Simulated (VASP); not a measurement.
# NaGeCl3 (Pm-3m) in VASP: further runs

Aim: see how the results for NaGeCl3 move with the level of theory and the settings. Levels: PBE, r2SCAN. Tasks: single point.

All numbers are computed with VASP 6.6.1; they aren't measurements. Logs are shortened: lines on timing, memory, paths and dates and some standing lists are left out, and cuts for length are marked.

### Step 1. The cell of the first run

It takes space group Pm-3m (No. 221, cubic). The conventional cell has a = 5.061 Å, b = 5.061 Å, c = 5.061 Å, α = 90.00°, β = 90.00°, γ = 90.00°. Within 4.7 Å of Na (site symmetry m-3m) lie 12 Cl at 3.58 Å and 8 Ge at 4.38 Å. Ge (site symmetry m-3m) has 6 Cl at 2.53 Å within 3.3 Å. Within 3.3 Å of Cl (site symmetry 4/mmm) lie 2 Ge at 2.53 Å.

### Step 2. Single point, PBE (strain -2.5%)

INCAR

```
SYSTEM = NaGeCl3
PREC = Accurate ; ENCUT = 520
EDIFF = 1E-6 ; ISMEAR = -1
SIGMA = 0.02 ; LREAL = .FALSE.
LASPH = .TRUE. ; NELM = 100
ALGO = Normal ; ISIF = 2
LWAVE = .FALSE. ; LCHARG = .TRUE.
GGA = PE ; LELF = .TRUE.
LVHAR = .TRUE. ; NBANDS = 29
```

KPOINTS

```
regular mesh
0
G
  6 6 6
  0 0 0
```

POSCAR

```
NaGeCl3
1.0
    5.0610986852      0.0000000000      0.0000000000
    0.0000000000      5.0610986852      0.0000000000
    0.0000000000      0.0000000000      5.0610986852
Na Ge Cl
1 1 3
Direct
    0.0000000000      0.0000000000      0.0000000000
    0.5000000000      0.5000000000      0.5000000000
    0.5000000000      0.5000000000      0.0000000000
    0.5000000000      0.0000000000      0.5000000000
    0.0000000000      0.5000000000      0.5000000000
```

Potentials or basis: VASP PAW PBE potentials, release 64 (Na_pv, Ge_d, Cl).

Run with:

```sh
cat potpaw_PBE.64/Na_pv/POTCAR potpaw_PBE.64/Ge_d/POTCAR potpaw_PBE.64/Cl/POTCAR > POTCAR
mpirun -np 1 vasp_std > vasp.out
```

OUTCAR:

```text
SYSTEM = NaGeCl3
   PREC = Accurate
   ENCUT = 520
   EDIFF = 1E-6
   ISMEAR = -1
   LREAL = .FALSE.
   LASPH = .TRUE.
   NELM = 100
   ISIF = 2
   GGA = PE

 ion  position               nearest neighbor table
   1  0.000  0.000  0.000-
   2  0.500  0.500  0.500-   3 2.53   4 2.53   5 2.53   3 2.53   4 2.53   5 2.53
   3  0.500  0.500  0.000-   2 2.53   2 2.53
   4  0.500  0.000  0.500-   2 2.53   2 2.53
   5  0.000  0.500  0.500-   2 2.53   2 2.53

  LATTYP: Found a simple cubic cell.
 ALAT       =     5.0610986852

  Lattice vectors:

 A1 = (   5.0610986852,   0.0000000000,   0.0000000000)
 A2 = (   0.0000000000,   5.0610986852,   0.0000000000)
 A3 = (   0.0000000000,   0.0000000000,   5.0610986852)

Analysis of symmetry for initial positions (statically):
=====================================================================
 Subroutine PRICEL returns:
 Original cell was already a primitive cell.

 Routine SETGRP: Setting up the symmetry group for a
 simple cubic supercell.

 Subroutine GETGRP returns: Found 48 space group operations
 (whereof 48 operations were pure point group operations)
 out of a pool of 48 trial point group operations.

The static configuration has the point symmetry O_h .

Analysis of symmetry for dynamics (positions and initial velocities):
=====================================================================
 Subroutine PRICEL returns:
 Original cell was already a primitive cell.

 Routine SETGRP: Setting up the symmetry group for a
 simple cubic supercell.

 Subroutine GETGRP returns: Found 48 space group operations
 (whereof 48 operations were pure point group operations)
 out of a pool of 48 trial point group operations.

The dynamic configuration has the point symmetry O_h .

 Subroutine INISYM returns: Found 48 space group operations
 (whereof 48 operations are pure point group operations),
 and found     1 'primitive' translations

----------------------------------------------------------------------------------------

                                     Primitive cell

  volume of cell :     129.6386

  direct lattice vectors                    reciprocal lattice vectors
     5.061098685  0.000000000  0.000000000     0.197585556  0.000000000  0.000000000
[... 83 lines left out ...]
   LSORBIT =      F    spin-orbit coupling
   LASPH  =      T    aspherical Exc in radial PAW
   ENCUT  =  520.0 eV  38.22 Ry    6.18 a.u.   9.41  9.41  9.41*2*pi/ulx,y,z
   NELM   =    100;   NELMIN=  2; NELMDL= -5     # of ELM steps
   EDIFF  = 0.1E-05   stopping-criterion for ELM
   LREAL  =      F    real-space projection
   EDIFFG = 0.1E-04   stopping-criterion for IOM
   NSW    =      0    number of steps for IOM
   IBRION =     -1    ionic relax: 0-MD 1-quasi-New 2-CG
   NFREE  =      0    steps in history (QN), initial steepest desc. (CG)
   ISIF   =      2    stress and relaxation
   ISYM   =      2    0-nonsym 1-usesym 2-fastsym
   POTIM  = 0.5000    time-step for ionic-motion
   TEBEG  =    0.0;   TEEND  =   0.0 temperature during run
   PSTRESS=    0.0 pullay stress
   NELECT =      42.0000    total number of electrons
   NUPDOWN=      -1.0000    fix difference up-down
   EMIN   =  10.00;   EMAX   =-10.00  energy-range for DOS
   EFERMI =   0.00;   METHOD = LEGACY
   ISMEAR =    -1;   SIGMA  =   0.02  broadening in eV -4-tet -1-fermi 0-gaus
   EFERMI_NEDOS =   21; number of points for ismear=-14 and -15
   IALGO  =     38    algorithm
   IMIX   =      4    mixing-type and parameters
     AMIX     =   0.40;   BMIX     =  1.00
     AMIX_MAG =   1.60;   BMIX_MAG =  1.00
  volume/ion in A,a.u.               =      25.93       174.97
  Fermi-wavevector in a.u.,A,eV,Ry     =   1.124380  2.124770 17.200899  1.264230
  Thomas-Fermi vector in A             =   2.261052
   LORBIT       =      0    0 simple, 1 ext, 2 COOP (PROOUT), +10 PAW based schemes
   GGA     = PE    functional components
   LHFCALC =     F    Hartree Fock is set to
   AEXX    =    0.0000 exact exchange contribution
   IVDW    =     0    specifies the selected vdW correction
   LEPSILON=     F    determine dielectric tensor
   LRPA    =     F    only Hartree local field effects (RPA)
 non-spin polarized calculation
  energy-cutoff  :      520.00
  volume of cell :      129.64
 maximum number of plane-waves:      3532
 NGX is ok and might be reduce to    40
   NGX = 19   NGY = 19   NGZ = 19

 number of electron      41.9999981 magnetization

 Free energy of the ion-electron system (eV)
  ---------------------------------------------------
  ext. energy  EPLUGINS =         0.00000000
  ---------------------------------------------------
  free energy    TOTEN  =       -16.56763202 eV

  energy without entropy =      -16.56760850  energy(sigma->0) =      -16.56762026

 E-fermi :   3.7125     XC(G=0):  -8.0830

 val. band max:        3.6213412203   @ k =   0.5000   0.5000   0.5000
 cond. band min:       3.8257877961   @ k =   0.5000   0.5000   0.5000
 fundamental gap:      0.2044465758
 Fermi energy:         3.7124969574

 k-point     1 :       0.0000    0.0000    0.0000
  band No.  band energies     occupation
      1     -22.7026      2.00000
      2     -22.7026      2.00000
      3     -22.7026      2.00000
      4     -22.3708      2.00000
      5     -22.3708      2.00000
      6     -22.3442      2.00000
[... 629 lines left out ...]
     28       9.6747      0.00000
     29      10.2959      0.00000

------------------------ aborting loop because EDIFF is reached ----------------------------------------

  FORCE on cell =-STRESS in cart. coord.  units (eV):
  Direction    XX          YY          ZZ          XY          YZ          ZX
  --------------------------------------------------------------------------------------
  -------------------------------------------------------------------------------------
  Total        2.4671065      2.4671065      2.4671065      0.0000000      0.0000000      0.0000000
  in kB       30.4904665     30.4904665     30.4904665      0.0000000      0.0000000      0.0000000
  external PRESSURE =      30.4904665 kB  Pullay stress =       0.0000000 kB

 VOLUME and BASIS-vectors are now :
 -----------------------------------------------------------------------------
  energy-cutoff  :      520.00
  volume of cell :      129.64
      direct lattice vectors                 reciprocal lattice vectors
     5.061098685  0.000000000  0.000000000     0.197585556  0.000000000  0.000000000
     0.000000000  5.061098685  0.000000000     0.000000000  0.197585556  0.000000000
     0.000000000  0.000000000  5.061098685     0.000000000  0.000000000  0.197585556

 POSITION                                       TOTAL-FORCE (eV/Angst)
 -----------------------------------------------------------------------------------
      0.00000      0.00000      0.00000         0.000000      0.000000      0.000000
      2.53055      2.53055      2.53055         0.000000      0.000000      0.000000
      2.53055      2.53055      0.00000         0.000000      0.000000      0.000000
      2.53055      0.00000      2.53055         0.000000      0.000000      0.000000
      0.00000      2.53055      2.53055         0.000000      0.000000      0.000000
 -----------------------------------------------------------------------------------
    total drift:                                0.000000      0.000000     -0.000000

  FREE ENERGIE OF THE ION-ELECTRON SYSTEM (eV)
  ---------------------------------------------------
  free  energy   TOTEN  =       -16.5676320224 eV

  energy  without entropy=      -16.5676085048  energy(sigma->0) =      -16.56762026
```

It took 42 s on 1 thread of AMD EPYC 9R14 (Zen 4), shared host; peak memory 0.24 GiB.

Results:

| Quantity | Value |
| --- | --- |
| Free energy | -16.5676 eV |
| Pressure | 3.0 GPa |
| Band gap on the k mesh | 0.20 eV, direct |

Levels at points of the mesh, in eV from the valence-band top:
```csv
k point,band 18,band 19,band 20,band 21,band 22,band 23,band 24,band 25
"(0.00, 0.00, 0.00)",-4.29,-4.19,-4.19,-4.19,0.53,4.68,4.68,4.72
"(0.50, 0.00, 0.00)",-4.47,-4.22,-4.22,-2.73,1.27,2.43,3.05,4.91
"(0.50, 0.50, 0.00)",-4.65,-4.65,-3.61,-1.33,0.83,0.83,2.68,4.31
"(0.50, 0.50, 0.50)",-3.60,-3.60,-3.60,0.00,0.20,0.20,0.20,1.43
```

Caveat: the cell differs from its parent crystal (strain -2.5%).

### Step 3. Single point, PBE (strain +4.0%)

INCAR

```
SYSTEM = NaGeCl3
ALGO = Normal
EDIFF = 1E-6
ENCUT = 520
GGA = PE
ISIF = 2
ISMEAR = -1
LASPH = .True.
LCHARG = .False.
LREAL = .False.
LWAVE = .False.
NBANDS = 29
NELM = 100
PREC = Accurate
SIGMA = 0.02
```

KPOINTS

```
k-points
0
Gamma
  6 6 6
  0 0 0
```

POSCAR: that of step 2 with these lines changed.

```diff
@@ -2,5 +2,5 @@
 1.0
-    5.0610986852      0.0000000000      0.0000000000
-    0.0000000000      5.0610986852      0.0000000000
-    0.0000000000      0.0000000000      5.0610986852
+    5.3985052642      0.0000000000      0.0000000000
+    0.0000000000      5.3985052642      0.0000000000
+    0.0000000000      0.0000000000      5.3985052642
 Na Ge Cl
```

Potentials or basis: VASP PAW PBE potentials, release 64 (Na_pv, Ge_d, Cl).

Run with:

```sh
cat potpaw_PBE.64/Na_pv/POTCAR potpaw_PBE.64/Ge_d/POTCAR potpaw_PBE.64/Cl/POTCAR > POTCAR
mpirun -np 1 vasp_std > vasp.out
```

It took 45 s on 1 thread of AMD EPYC 9R14 (Zen 4), shared host; peak memory 0.25 GiB.

It converged, with:

- Free energy: -16.5819 eV
- Pressure: -2.2 GPa
- Band gap on the k mesh: 1.25 eV, direct

Levels at points of the mesh, in eV from the valence-band top:
| k point | band 18 | band 19 | band 20 | band 21 | band 22 | band 23 | band 24 | band 25 |
| --- | --- | --- | --- | --- | --- | --- | --- | --- |
| (0.00, 0.00, 0.00) | -2.52 | -2.48 | -2.48 | -2.48 | 1.96 | 5.39 | 5.39 | 5.39 |
| (0.50, 0.00, 0.00) | -2.63 | -2.49 | -2.49 | -1.80 | 2.12 | 3.33 | 4.41 | 4.99 |
| (0.50, 0.50, 0.00) | -2.77 | -2.77 | -2.04 | -0.87 | 1.71 | 1.71 | 3.69 | 4.62 |
| (0.50, 0.50, 0.50) | -2.03 | -2.03 | -2.03 | 0.00 | 1.25 | 1.25 | 1.25 | 2.91 |

Caveat: the cell differs from its parent crystal (strain +4.0%). A k mesh can miss the band edges.

### Step 4. Single point, r2SCAN (strain -2.5%)

POSCAR: that of step 3 with these lines changed.

```diff
@@ -2,5 +2,5 @@
 1.0
-    5.3985052642      0.0000000000      0.0000000000
-    0.0000000000      5.3985052642      0.0000000000
-    0.0000000000      0.0000000000      5.3985052642
+    5.0610986852      0.0000000000      0.0000000000
+    0.0000000000      5.0610986852      0.0000000000
+    0.0000000000      0.0000000000      5.0610986852
 Na Ge Cl
```

INCAR.step1

```
ALGO     = Normal         # electronic algorithm
EDIFF    = 1E-4           # SCF threshold, eV
ENCUT    = 520            # plane-wave cutoff, eV
GGA      = PE             # functional
ISMEAR   = 0              # smearing method
LASPH    = T              # aspherical terms in the spheres
LCHARG   = F              # write CHGCAR
LREAL    = F              # projectors in reciprocal space
LWAVE    = T              # write WAVECAR
NBANDS   = 29             # bands
NELM     = 60             # most SCF steps
PREC     = Accurate       # precision mode
SIGMA    = 0.01           # smearing width, eV
```

INCAR.step2

```
ALGO     = Normal         # electronic algorithm
EDIFF    = 1E-6           # SCF threshold, eV
ENCUT    = 520            # plane-wave cutoff, eV
ISIF     = 2              # what is computed and relaxed
ISMEAR   = 0              # smearing method
ISTART   = 1            
LASPH    = T              # aspherical terms in the spheres
LCHARG   = F              # write CHGCAR
LMIXTAU  = T            
LREAL    = F              # projectors in reciprocal space
LWAVE    = F              # write WAVECAR
METAGGA  = R2SCAN         # meta-GGA
NBANDS   = 29             # bands
NELM     = 60             # most SCF steps
PREC     = Accurate       # precision mode
SIGMA    = 0.01           # smearing width, eV
```

KPOINTS

```
k-points
0
Gamma
  6 6 6
```

Run with:

```sh
cat potpaw_PBE.64/Na_pv/POTCAR potpaw_PBE.64/Ge_d/POTCAR potpaw_PBE.64/Cl/POTCAR > POTCAR
cp INCAR.step1 INCAR
mpirun -np 1 vasp_std > vasp.out
cp INCAR.step2 INCAR
mpirun -np 1 vasp_std > vasp.out
```

It took 3 min on 1 thread of AMD EPYC 9R14 (Zen 4), shared host; peak memory 0.26 GiB.

It converged, with:

```yaml
Free_energy: -41.4390 eV
Pressure: 2.1 GPa
Band_gap_on_the_k_mesh: 0.28 eV, direct
```

Levels at points of the mesh, in eV from the valence-band top:
```tsv
k point	band 18	band 19	band 20	band 21	band 22	band 23	band 24	band 25
(0.00, 0.00, 0.00)	-4.69	-4.59	-4.59	-4.59	0.89	4.86	4.86	5.00
(0.50, 0.00, 0.00)	-4.87	-4.62	-4.62	-2.93	1.34	2.87	3.30	5.19
(0.50, 0.50, 0.00)	-5.05	-5.05	-3.99	-1.43	0.89	0.89	3.19	4.55
(0.50, 0.50, 0.50)	-3.98	-3.98	-3.98	0.00	0.28	0.28	0.28	1.84
```

Caveat: the cell differs from its parent crystal (strain -2.5%); the PAW data sets were made with another functional, which shifts forces and pressure a little.

### Step 5. Single point, PBE (strain -2.5%)

INCAR

```
SYSTEM = NaGeCl3
PREC = Accurate ; ENCUT = 600
EDIFF = 1E-6 ; ISMEAR = -1
SIGMA = 0.02 ; LREAL = .FALSE.
LASPH = .TRUE. ; NELM = 120
ALGO = Normal ; ISIF = 2
LWAVE = .FALSE. ; LCHARG = .TRUE.
GGA = PE ; LELF = .TRUE.
LVHAR = .TRUE. ; NBANDS = 30
GGA_COMPAT = .FALSE.
```

KPOINTS

```
regular mesh
0
G
  6 6 6
  0 0 0
```

POSCAR is that of step 4.

Potentials or basis: VASP PAW PBE potentials, release 64 (Na_sv, Ge_d, Cl).

Run with:

```sh
cat potpaw_PBE.64/Na_sv/POTCAR potpaw_PBE.64/Ge_d/POTCAR potpaw_PBE.64/Cl/POTCAR > POTCAR
mpirun -np 1 vasp_std > vasp.out
```

Wall time 50 s (1 thread of Intel Xeon Platinum 8375C at 2.90GHz (Ice Lake), shared host); peak memory 0.28 GiB.

The run converged, but its numbers aren't listed here, since they failed a check.

Caveat: the cell differs from its parent crystal (strain -2.5%); the cutoff lies under the usual one of these potentials, which adds a basis-set error.

(Continued in part 2 of 2.)

Refining the calculation:

There is a fault in the input of one of the VASP runs behind these results (NaGeCl3, PBE, 6×6×6 mesh, Na_sv Ge_d). ENCUT = 600 eV lies below the default cutoff (ENMAX) of the Na_sv potential. An incomplete basis shows most in the stress, where it acts as a false pressure (Pulay stress), and so also in a relaxed cell. The usual choice for stresses is about 1.3 times the largest ENMAX.

The run was repeated with this line in the INCAR, all else as before:

```
ENCUT = 840
```

|  | first run | second run |
| --- | --- | --- |
| pressure (GPa) | 0.72 | 3.07 |
| gap on the k mesh (eV) | 0.20 | 0.20 |

With the change the pressure rises by 2.35 GPa. As far as this setting goes, the second run's values are the better ones. The other settings and the input cell are as before, and weren't tested.

Both runs used VASP 6.6.1, the later one in a build with local bug fixes that don't change this comparison. The second took 115 s on one core of an Intel Xeon Platinum 8375C, on a shared host.
